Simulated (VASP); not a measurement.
ZnSnN2:

```
Zn Sn N
1.0
    -2.43893    2.29722    4.81222
     2.36223   -2.38809    4.81925
     2.53065    2.47980   -4.85735
Zn Sn N
2 2 4
Direct
  0.71799 0.22648 0.47700
  0.00179 0.97600 0.95232
  0.24442 0.77109 0.52557
  0.47393 0.55638 0.01721
  0.84182 0.35389 0.98654
  0.62166 0.58711 0.49796
  0.35542 0.90475 0.96464
  0.09750 0.12602 0.46809
```

The cell was built by a generator and needn't be a form met in nature.

- Program: VASP 6.6.1
- Task: relaxation of cell and atoms
- Functional: PBE
- Potentials or basis: VASP PAW PBE potentials, release 64 (Zn, Sn_d, N)
- Cutoff: 520 eV
- k mesh: 7 × 7 × 7
- Occupations: gaussian, width 0.15 eV
- Spin: no spin polarisation

At the start: pressure 3.0 GPa; volume 14.06 Å³/atom.

Problem. Where does the relaxation end?

Solution. Over 16 steps the energy falls by 302.3 meV/atom and the volume is 13.95 Å³/atom (-0.8 %); space group I-42d (No. 122, to 0.05 Å).

Step by step:
| step | energy change (eV) | largest force (eV/Å) | pressure (GPa) | volume (Å³) |
| --- | --- | --- | --- | --- |
| 1 | 0.0000 | 8.0892 | 3.02 | 112.50 |
| 2 | -1.1912 | 2.7186 | -1.98 | 116.80 |
| 3 | -1.5298 | 1.7881 | -2.73 | 114.84 |
| 4 | -2.1758 | 1.2399 | -0.21 | 111.68 |
| 5 | -2.1916 | 1.3084 | 0.55 | 111.13 |
| 6 | -2.3388 | 0.5358 | 0.52 | 111.26 |
| 7 | -2.3389 | 0.5376 | 0.47 | 111.26 |
| 8 | -2.3879 | 0.3790 | -0.21 | 111.92 |
| 9 | -2.3942 | 0.4717 | -0.58 | 112.26 |
| 10 | -2.4128 | 0.1518 | -0.13 | 111.70 |
| 11 | -2.4129 | 0.1623 | 0.08 | 111.66 |
| 12 | -2.4162 | 0.0844 | -0.18 | 111.67 |
| 13 | -2.4164 | 0.0939 | -0.13 | 111.67 |
| 14 | -2.4176 | 0.0455 | 0.04 | 111.47 |
| 15 | -2.4176 | 0.0459 | 0.10 | 111.47 |
| 16 | -2.4182 | 0.0282 | 0.02 | 111.57 |

Final structure:
```
Zn Sn N
1.0
    -2.40048    2.39861    4.83829
     2.40506   -2.39950    4.84035
     2.40102    2.39830   -4.83941
Zn Sn N
2 2 4
Direct
  0.73146 0.25053 0.48642
  0.98128 0.00044 0.98530
  0.23244 0.75061 0.48703
  0.48129 0.49968 0.98562
  0.85711 0.37255 0.98352
  0.61058 0.62475 0.48944
  0.35701 0.87840 0.98976
  0.10335 0.12477 0.48223
```

Time and hardware: the PBE cell relaxation behind this (8 atoms in its input) took 15 min of wall time on 8 MPI ranks of Intel Xeon Platinum 8488C (Sapphire Rapids). The command was `mpirun -np 8 vasp_std > vasp.out`. The host was shared with other jobs, which can slow a run.

Follow-up:

There is a warning in the output of the VASP run above:

```
You have a (more or less) 'small supercell' and for smaller cells
it is recommended to use the reciprocal-space projection scheme!
The real-space optimization is not efficient for small cells and it
is also less accurate ...
Therefore, set LREAL=.FALSE. in the INCAR file.
```

LREAL = Auto evaluates the projectors on a real-space grid. That approximation is meant to save time in large cells, and LREAL = .FALSE. avoids its error.

So the calculation was run again with this line in the INCAR, all else as before:

```
LREAL = .FALSE.
```

The warning no longer appears.

|  | first run | second run |
| --- | --- | --- |
| relaxed volume per atom (Å³) | 13.95 | 13.96 |

Here the values hardly move, which could only be known by checking.

Both runs used VASP 6.6.1, the later one in a build with local bug fixes. The second took 101 min on one core of an Intel Xeon Platinum 8375C, on a shared host.
